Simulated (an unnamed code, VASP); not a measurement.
# GeF2 in two plane-wave programs, part 2 of 3

Aim: how closely do two programs agree when they are given the same cell, functional and k mesh? The cell is taken from a series of runs on this material, whose earlier steps may have relaxed, scaled, displaced or heated it; both programs get it as it stands.

VASP 6.6.1 and the unnamed code.

So far: The structure; VASP: zone-centre phonons, PBE, pair 1.

**3. The unnamed code: zone-centre phonons, PBE, pair 1**

Level of this step: the unnamed code beside VASP: Kohn-Sham DFT, plane waves, PBE (unnamed code).

The unnamed code runs on its PAW soft_1 files.

The same cell, functional and mesh now go to the unnamed code, which takes its cutoff from its data sets.

The input, input.yaml:

```yaml
crystal:
  lattice:
    - [3.6291131142, 0.0, 0.0]
    - [-1.8145565571, 3.1429041501, 0.0]
    - [0.0, 0.0, 27.6]
  atoms:
    - { symbol: Ge, position: [0.0, 0.0, 0.3623188406] }
    - { symbol: F, position: [0.3333333333, 0.6666666667, 0.3967803973] }
    - { symbol: F, position: [0.6666666667, 0.3333333333, 0.3278572839] }
  periodic: [true, true, false]
kpoints:
  mp_grid: { grid: [9, 9, 1] }
hamiltonian:
  xc: pbe
  pseudopotentials: { kind: paw, paw: { folder: soft_1 } }
scf:
  occupations: { method: fixed }
output:
  eigenvalues: true
phonons:
  method: dfpt
```

On the command line:

```
> dft run input.yaml --threads 4 --pin off --max-ram 16384MiB --backend cpu --events-out ev --progress --plain --runs-dir out
```

Numbers of over 12 decimals in the logs are rounded to 6 here.

The program printed:

```text
Warning: crystal.symmetry: narrowed to the stabiliser of the run's FFT grids — unitary ops 12 → 6. A phonons.method: dfpt run fills in the rows of the dynamical matrix that it does not solve by its symmetry operations, which is exact only for operations that map its FFT grids onto themselves: filled in by any other, the frequencies could depend on the order in which like atoms are typed, or, by more than the grids' own error, on where the crystal sits among the grids' points. Excluded: 6 operations. The run can therefore solve more perturbations, solve them on more k-points, or both, and cost more. [rest of the remark cut]
Engine: dft, aarch64-unknown-linux-gnu
Pseudopotentials: kind: paw
Pseudopotential: Ge, paw, valence charge 14, recommended cutoff 420 eV (normal), soft_1/Ge.paw
Pseudopotential: F, paw, valence charge 7, recommended cutoff 420 eV (normal), soft_1/F.paw
Functional definition: PBE
  parameter kappa = 0.804
  parameter beta = 0.066725
  exchange = pbe_x(kappa = kappa, mu = beta*pi^2/3)
  correlation = pbe_c(beta = beta)
Crystal: 3 atoms, lattice volume = 314.804 Å³
Basis set: ecut = 420 eV, 6045 PW (Γ), exchange–correlation on 50×50×384 points (8 copies of the dense FFT grid, shifted against one another)
Bands: 18, of which v1, the nominal top of the filled ones, is band 14 counted from 1 (13 counted from 0)
Symmetry: 12 space group operations
k-points: 25 of 81 (irreducible under 2 space group operations, time reversal used)
Non-local potential: Ge, projectors of the file, l = 0: 2, l = 1: 2, l = 2: 3, l = 3: 1
Non-local potential: F, projectors of the file, l = 0: 2, l = 1: 2, l = 2: 1
PAW form: soft (Blöchl's): semilocal exchange-correlation on the pseudo side does not see the compensation charge
PAW one-centre angular grid: Ge, 590 points (default); XC on 64 Gauss nodes
PAW one-centre angular grid: F, 110 points (default); XC on 64 Gauss nodes
Initial density: superposition of atomic densities (neutral atoms: chi_scale 0, normalization atom)
Initial wavefunctions: pseudopotential atomic-orbital guess
Functional: x = pbe(κ = 0.804, μ = 0.219515), c = pbe(β = 0.066725)
SCF iter   1: F=—  HF=-5913.524334 eV  |F-HF|=—  |Δ(HF+E_count)|=         —  Δρ=4.38e-2  dr2=6.08e0  ethr=3.10e-3  ⟨swp⟩=4.8  Hψ=1919  notcnv=0  defer=49
preconditioner: auto → none  [insulator: Δε(μ)=3.880 eV  Ē_g=20.082 eV  n_scr=16 (ndim 8)  ℏωp=11.1 eV  f_vac=0.818  ε∞_Penn≈1.3]
SCF iter   2: F=—  HF=-5912.343591 eV  |F-HF|=—  |Δ(HF+E_count)|=    1.18e0  Δρ=3.84e-2  dr2=2.42e0  ethr=3.10e-3  ⟨swp⟩=4.0  Hψ=1199  notcnv=0  defer=46
SCF iter   3: F=—  HF=-5911.743788 eV  |F-HF|=—  |Δ(HF+E_count)|=   6.00e-1  Δρ=5.71e-3  dr2=1.03e-1  ethr=3.10e-3  ⟨swp⟩=2.9  Hψ=1008  notcnv=0  defer=40
SCF iter   4: F=—  HF=-5911.729969 eV  |F-HF|=—  |Δ(HF+E_count)|=   1.38e-2  Δρ=3.44e-3  dr2=3.10e-2  ethr=3.67e-4  ⟨swp⟩=4.2  Hψ=1106  notcnv=0  defer=48
SCF iter   5: F=—  HF=-5911.722113 eV  |F-HF|=—  |Δ(HF+E_count)|=   7.86e-3  Δρ=9.93e-4  dr2=2.38e-3  ethr=1.11e-4  ⟨swp⟩=2.3  Hψ=644  notcnv=0  defer=48
SCF iter   6: F=—  HF=-5911.721695 eV  |F-HF|=—  |Δ(HF+E_count)|=   4.18e-4  Δρ=2.85e-4  dr2=2.05e-4  ethr=8.50e-6  ⟨swp⟩=3.0  Hψ=802  notcnv=0  defer=48
SCF iter   7: F=—  HF=-5911.721644 eV  |F-HF|=—  |Δ(HF+E_count)|=   5.12e-5  Δρ=6.66e-5  dr2=1.40e-5  ethr=7.33e-7  ⟨swp⟩=3.0  Hψ=772  notcnv=0  defer=46
SCF iter   8: F=—  HF=-5911.721641 eV  |F-HF|=—  |Δ(HF+E_count)|=   2.97e-6  Δρ=3.52e-6  dr2=4.10e-8  ethr=5.00e-8  ⟨swp⟩=2.4  Hψ=727  notcnv=0  defer=46
SCF iter   9: F=—  HF=-5911.721694 eV  |F-HF|=—  |Δ(HF+E_count)|=   5.32e-5  Δρ=1.47e-6  dr2=3.73e-9  ethr=1.46e-10  ⟨swp⟩=2.9  Hψ=920  notcnv=0  defer=45
SCF iter  10: F=—  HF=-5911.721694 eV  |F-HF|=—  |Δ(HF+E_count)|=  6.75e-10  Δρ=2.42e-7  dr2=1.04e-10  ethr=1.33e-11  ⟨swp⟩=2.6  Hψ=871  notcnv=0  defer=44
SCF iter  11: F=-5911.721694 eV  HF=-5911.721694 eV  |F-HF|=3.18e-11  |Δ(HF+E_count)|=   1.29e-9  Δρ=1.73e-8  dr2=3.69e-13  ethr=1.00e-12  ⟨swp⟩=14.9  Hψ=3566  notcnv=0
SCF 1 converged in 11 iterations: F = -5911.721694 eV  dr2 = 3.69e-13
  greatest PAW one-centre occupation: 0.999 electrons in one spin orbital (limit 2), on the Ge atom at site 0 (counted from 0), in its partial waves of l = 2
DFPT response loops at Γ: preconditioner auto → none (the input reference at scf.mixing.eps_inf says where Resta's filter doesn't serve); β = 0.50; Broyden in place of MSR1
SCF converged after 11 iterations
Free energy (F): -5911.721694 eV
Harris-Foulkes:  -5911.721694 eV  (|F-HF|=3.18e-11)
Internal energy: -5911.721694 eV  (E = F + TS)
E sigma→0 (E₀):  -5911.721694 eV
Fermi energy:    -6.869581 eV
--- Per-component energies (eV) ---
  E_band       = -565.635527
  E_kinetic    = 482.386298
  E_local      = -40500.898807  (includes V_loc(G=0)·N_el)
  E_nonlocal   = 382.747823
  E_hartree    = 19873.805669
  E_xc         = -225.560168
  E_vxc        = -261.657118  (∫ρ·V_xc dr)
  E_paw        = -2411.030296  (= ΣΔE_a)
  E_vpaw       = -415.826487  (= ΣTr[D̂ρ^β])
  E_aug_tail   = 0.001406  (compensation charges beyond the density's cutoff)
  E_ewald      = 16486.826382
  E_smearing   = -0.000000  (= −TS)
  E_closure    = -0.000000  (closes the sum)
  Σ components = -5911.721694   (vs F -5911.721694, Δ=0.00e0)
--- Band table (eV; the first three rows and the last of 25) ---
  k-point 0: bands = [... 10 lower, -10.1157, -10.1157, -9.4892, -8.8166, -4.1450, -0.5129, -0.5129, -0.3944]
  k-point 1: bands = [... 10 lower, -10.0373, -9.9650, -9.4224, -8.5377, -3.9419, -0.9747 (-0.9747°), -0.4130, -0.0860]
  k-point 2: bands = [... 10 lower, -9.9928, -9.8465, -9.3672, -7.9743, -3.4633, -1.5191, -0.1689, 0.4484]
  k-point 24: bands = [... 10 lower, -10.1807, -9.6391, -9.3724, -7.2206, -2.5191, -1.7874, -0.1545, 1.7608]
  ° read free of the cell's end (the report's vacuum.weakly_bound_levels)
--- Phonons (Γ-DFPT): 6 representative perturbations + reference, on 25 of 81 k-points (Σ response iterations 27) ---
  ASR residual: 1.525e-5 → 0.000e0 eV/Å²; symmetrization residual: 5.132e-6 eV/Å²
  The last average, over the group as it would stand without the narrowing to the FFT grids, took up to 2.552e-6 eV/Å² of the zone centre's force constants
  ASR residual per site (eV/Å²): 1.27e-5 1.53e-5 1.51e-5
  Γ frequencies (cm⁻¹): -172.62 -172.62 0.00 0.00 0.00 213.47 213.47 250.15 274.45
  non-analytic LO–TO correction: not included (Born effective charges unavailable; polar crystals: no LO–TO splitting at Γ)
```

It took 30 s on 4 threads of Arm Neoverse V1, shared host; peak memory 0.95 GiB.

In the SCF lines HF is the Harris–Foulkes energy and dr2 the Hartree energy of the density residual, in eV; the loop may stop once dr2 is under the threshold and the program's other checks hold. Hψ counts applications of the Hamiltonian.

**4. Differences**

Known differences besides the potentials themselves: fixed occupations in the unnamed code, narrow Gaussian smearing in VASP; the unnamed code cuts the interaction across the vacuum, VASP repeats the sheet with a dipole correction (LDIPOL); the cutoff is 420 eV in the unnamed code and 600 eV in VASP. Total energies have different zeros and are not compared.

Compared:

| quantity | unnamed code | VASP | difference |
| --- | --- | --- | --- |
| frequency 3 of the sorted lists (cm⁻¹) | 0.0 | -130.5 | +130.5 |

That frequency is where the two lists differ most. Here are all the zone-centre modes by rising frequency (cm⁻¹; imaginary ones negative). Three are rigid translations and should lie at zero:

| program | modes |
| --- | --- |
| unnamed code | -172.6, -172.6, 0.0, 0.0, 0.0, 213.5, 213.5, 250.2, 274.4 |
| VASP | -168.5, -168.5, -130.5, 0.6, 0.6, 213.4, 213.4, 250.8, 350.3 |

Not compared: the zone-centre modes one by one (VASP has an acoustic mode far from zero). Where the cell holds vacuum, a pressure given here is an average over it and none of the material.

**5. The unnamed code: zone-centre phonons, PBE, pair 2**

Second derivatives magnify differences that forces hide, and they need a tight electronic threshold.

The cell is taken from a series of runs on this material, whose earlier steps may have relaxed, scaled, displaced or heated it; both programs get it as it stands.

input.yaml, the sections that differ from step 3:

```yaml
crystal:
  lattice:
    - [3.6650449272, 0.0, 0.0]
    - [-1.8325224636, 3.1117862873, 0.0]
    - [0.0, 0.0, 27.6]
  atoms:
    - { symbol: Ge, position: [0.0, 0.0, 0.3623188406] }
    - { symbol: F, position: [0.333629714, 0.667259428, 0.3967914917] }
    - { symbol: F, position: [0.666370286, 0.332740572, 0.3278461895] }
  periodic: [true, true, false]
# kpoints, hamiltonian, scf, output, phonons: as in step 3
```

The program printed:

```text
[...]
Crystal: 3 atoms, lattice volume = 314.773 Å³
Basis set: ecut = 420 eV, 6069 PW (Γ), exchange–correlation on 50×50×384 points (8 copies of the dense FFT grid, shifted against one another)
Bands: 18, of which v1, the nominal top of the filled ones, is band 14 counted from 1 (13 counted from 0)
Symmetry: 4 space group operations
[...]
k-point 24: bands = [... 10 lower, -10.1978, -9.6478, -9.3584, -7.2091, -2.5011, -1.7798, -0.1800, 1.7187]
  ° read free of the cell's end (the report's vacuum.weakly_bound_levels)
[...]
ASR residual: 1.010e-4 → 0.000e0 eV/Å²; symmetrization residual: 6.427e-6 eV/Å²
[...]
ASR residual per site (eV/Å²): 1.68e-5 9.37e-5 1.01e-4
  Γ frequencies (cm⁻¹): -173.63 -171.34 0.00 0.00 0.00 209.28 217.32 250.42 274.51
[...]
[key lines of the parts left out:]
SCF converged after 10 iterations
Free energy (F): -5911.720207 eV
Fermi energy:    -6.870798 eV
```

Elapsed: 39 s, on 4 threads of Arm Neoverse V1, shared host; peak memory 0.95 GiB.

**6. VASP: zone-centre phonons, PBE, pair 2**

The same cell, functional and mesh now go to VASP, with its own data sets.

The input, INCAR:

```
SYSTEM = GeF2
PREC = Accurate
ENCUT = 600
EDIFF = 1E-08
NELM = 120
ISMEAR = 0
SIGMA = 0.01
LREAL = .FALSE.
ALGO = Normal
GGA = PE
NBANDS = 20
LORBIT = 11
LWAVE = .FALSE.
LCHARG = .FALSE.
ISIF = 2
LDIPOL = .TRUE.
IDIPOL = 3
DIPOL = 0.5 0.5 0.362
LVHAR = .TRUE.
IBRION = 8
LASPH = .TRUE.
GGA_COMPAT = .FALSE.
EFERMI = MIDGAP
NELMDL = -8
KPAR = 2
```

The input, POSCAR:

```
GeF2
1.0
    3.6650449272      0.0000000000      0.0000000000
   -1.8325224636      3.1117862873      0.0000000000
    0.0000000000      0.0000000000     27.6000000000
Ge F
1 2
Direct
    0.0000000000      0.0000000000      0.3623188406
    0.3336297140      0.6672594280      0.3967914917
    0.6663702860      0.3327405720      0.3278461895
```

The input, KPOINTS:

```
Automatic mesh
0
Gamma
9 9 1
0 0 0
```

The projector-augmented-wave data sets are Ge_d and F (PBE family, release 64).

On the command line:

```
> mpirun -np 2 vasp_std
```

The program printed:

```text
[... set-up lines as in an earlier step ...]
 entering main loop
       N       E                     dE             d eps       ncg     rms          rms(c)
DAV:   1     0.291510857056E+03    0.29151E+03   -0.12819E+04  1060   0.142E+03
DAV:   2     0.369643838419E+02   -0.25455E+03   -0.24291E+03  1372   0.319E+02
DAV:   3    -0.141493649705E+02   -0.51114E+02   -0.50068E+02  1344   0.160E+02
DAV:   4    -0.155258109197E+02   -0.13764E+01   -0.13726E+01  1352   0.344E+01
[...]
DAV:  25    -0.137240262176E+02   -0.94858E-07   -0.56756E-10  1020   0.291E-04    0.917E-06
DAV:  26    -0.137240262523E+02   -0.34639E-07   -0.16683E-10   996   0.108E-04    0.533E-06
DAV:  27    -0.137240262600E+02   -0.77234E-08    0.13661E-10   860   0.538E-05
   1 F= -.13724026E+02 E0= -.13724026E+02  d E =0.000000E+00
 Linear response reoptimize wavefunctions to high precision
DAV:   1    -0.137240262640E+02   -0.39890E-08    0.15451E-10   884   0.297E-05
DAV:   2    -0.137240262640E+02   -0.34561E-10    0.15210E-10   744   0.145E-05
 Linear response DOF=           6
 Linear response progress:
[...]
RMM:  12    -0.532558772525E+00   -0.72271E-07    0.10115E-09  2004   0.139E-04    0.472E-06
RMM:  13    -0.532558734520E+00    0.38005E-07   -0.22171E-10  2023   0.748E-05    0.346E-06
RMM:  14    -0.532558731477E+00    0.30434E-08   -0.99090E-09  2040   0.528E-05    0.195E-06
 first order change of Fermi-energy  -0.69177E-01
 force on displaced ion       2 direction 2 :   0.000  -1.003  -0.105
 Linear response progress:
  Degree of freedom:   6/  6
       N       E                     dE             d eps       ncg     rms          rms(c)
RMM:   1    -0.570146635932E+00   -0.57015E+00    0.47621E-01  2188   0.435E+00
RMM:   2    -0.550880428944E+00    0.19266E-01   -0.13555E-02  1911   0.912E-01    0.133E-01
RMM:   3    -0.551407395279E+00   -0.52697E-03   -0.16284E-03  1900   0.318E-01    0.676E-02
RMM:   4    -0.551722549659E+00   -0.31515E-03   -0.39667E-04  1994   0.155E-01    0.291E-02
[...]
RMM:  17    -0.552480983032E+00    0.68006E-06   -0.12493E-08  2038   0.131E-04    0.661E-06
RMM:  18    -0.552480754165E+00    0.22887E-06   -0.17249E-08  2026   0.851E-05    0.285E-06
RMM:  19    -0.552480756394E+00   -0.22290E-08    0.13345E-08  2074   0.424E-05    0.198E-06
 first order change of Fermi-energy  -0.19219E+01
 force on displaced ion       2 direction 3 :  -0.000  -0.143  -6.135
 Linear response finished
```

From OUTCAR (step 6):

```text
  Total       -0.5497946     -0.2446356     -0.0907225      0.0000000      0.0035082      0.0000000
  in kB       -2.7984201     -1.2451800     -0.4617721      0.0000000      0.0178565      0.0000000
  external PRESSURE =      -1.5017907 kB  Pullay stress =       0.0000000 kB

 POSITION                                       TOTAL-FORCE (eV/Angst)
 -----------------------------------------------------------------------------------
      0.00000      0.00000     10.00000         0.000000      0.000000     -0.000000
     -0.00000      2.07637     10.95145         0.000000      0.002081      0.006422
      1.83252      1.03542      9.04855        -0.000000     -0.002081     -0.006422
 -----------------------------------------------------------------------------------
    total drift:                                0.000000     -0.000005      0.000371

[... 2 further parts left out ...]
```

**7. Side by side**

Both answers:

| quantity | unnamed code | VASP | difference |
| --- | --- | --- | --- |
| frequency 3 of the sorted lists (cm⁻¹) | 0.0 | -130.5 | +130.5 |

That frequency is where the two lists differ most. Here are all the zone-centre modes by rising frequency (cm⁻¹; imaginary ones negative). Three are rigid translations and should lie at zero:

| program | modes |
| --- | --- |
| unnamed code | -173.6, -171.3, 0.0, 0.0, 0.0, 209.3, 217.3, 250.4, 274.5 |
| VASP | -169.6, -166.3, -130.5, 0.7, 1.5, 209.9, 216.7, 250.9, 350.4 |

Not compared: the zone-centre modes one by one (VASP has an acoustic mode far from zero). Where the cell holds vacuum, a pressure given here is an average over it and none of the material.

**A fault in the set-up: the dipole correction in a response run**

The input of VASP's phonon run in step 6 combines linear response (IBRION = 8) with the dipole correction (LDIPOL). VASP doesn't warn of that, but in this version the combination can spoil the modes that move atoms along the normal. The modes show it: a free slab can be moved in any direction at no cost, so three of them must be zero, yet only two lie within 10 cm⁻¹ of zero.

The rerun leaves the dipole correction out. Changes to INCAR:

```diff
-LDIPOL = .TRUE.
-IDIPOL = 3
-DIPOL = 0.5 0.5 0.362
-LVHAR = .TRUE.
-KPAR = 2
+KPAR = 8
```

KPAR shares the k points among the ranks. The runs of the test:

| run | LDIPOL |
| --- | --- |
| first run | on |
| rerun | off |
| finite displacements | on |

The modes in cm⁻¹, with imaginary ones negative and each column sorted, so that a row need not be the same vibration throughout:

| no. | first run | rerun | finite displacements | unnamed code, unchanged |
| --- | --- | --- | --- | --- |
| 1 | -169.6 | -169.6 | -168.8 | -173.6 |
| 2 | -166.3 | -166.3 | -165.6 | -171.3 |
| 3 | -130.5 | -0.1 | -0.1 | 0.0 |
| 4 | 0.7 | 0.7 | 0.1 | 0.0 |
| 5 | 1.5 | 1.5 | 0.4 | 0.0 |
| 6 | 209.9 | 209.9 | 210.4 | 209.3 |
| 7 | 216.7 | 216.7 | 218.4 | 217.3 |
| 8 | 250.9 | 250.1 | 250.5 | 250.4 |
| 9 | 350.4 | 270.3 | 275.0 | 274.5 |

Finite displacements (IBRION = 6) are an independent check, and do work with the dipole correction. Row by row, the rerun and that check differ by at most 4.7 cm⁻¹. The first run was on 2 MPI ranks of AMD EPYC 9R14 (Zen 4), shared host. The new runs used another build of VASP 6.6.1, on 8 MPI ranks of AMD EPYC (Zen 4) in a virtual machine, shared host.

Other runs of this study shared this setting, and were rerun too (modes are numbered from the lowest):

| run | quantity | first | rerun |
| --- | --- | --- | --- |
| PBE phonon run, first cell vector 3.629 Å | mode 3 (cm⁻¹) | -130.5 | -0.1 |
|  | mode 9 (cm⁻¹) | 350.3 | 270.1 |

Row by row, the first run and the rerun differ most at no. 3 (-130.5 against -0.1 cm⁻¹) and no. 9 (350.4 against 270.3 cm⁻¹). Row by row, the rerun and the unnamed code differ most at no. 2 (-166.3 against -171.3 cm⁻¹). The new values replace the first ones. The other numbers above are still those of the first settings.

(Part 2 of 3 ends here.)

[Lines on the potential files, build, host, timing and source positions are cut from VASP's logs without a mark.]

[Logs are printed without paths, hosts, clocks, repeated set-up lines and the standing remarks that a program may print on its own settings, such as how far it seeks lower states.]

[Hosts, paths, dates, database ids (printed as entryN), source tags and the programs' standing remarks are cut or masked in the printed files.]

[VASP runs that did not converge can be left out without a line of their own.]
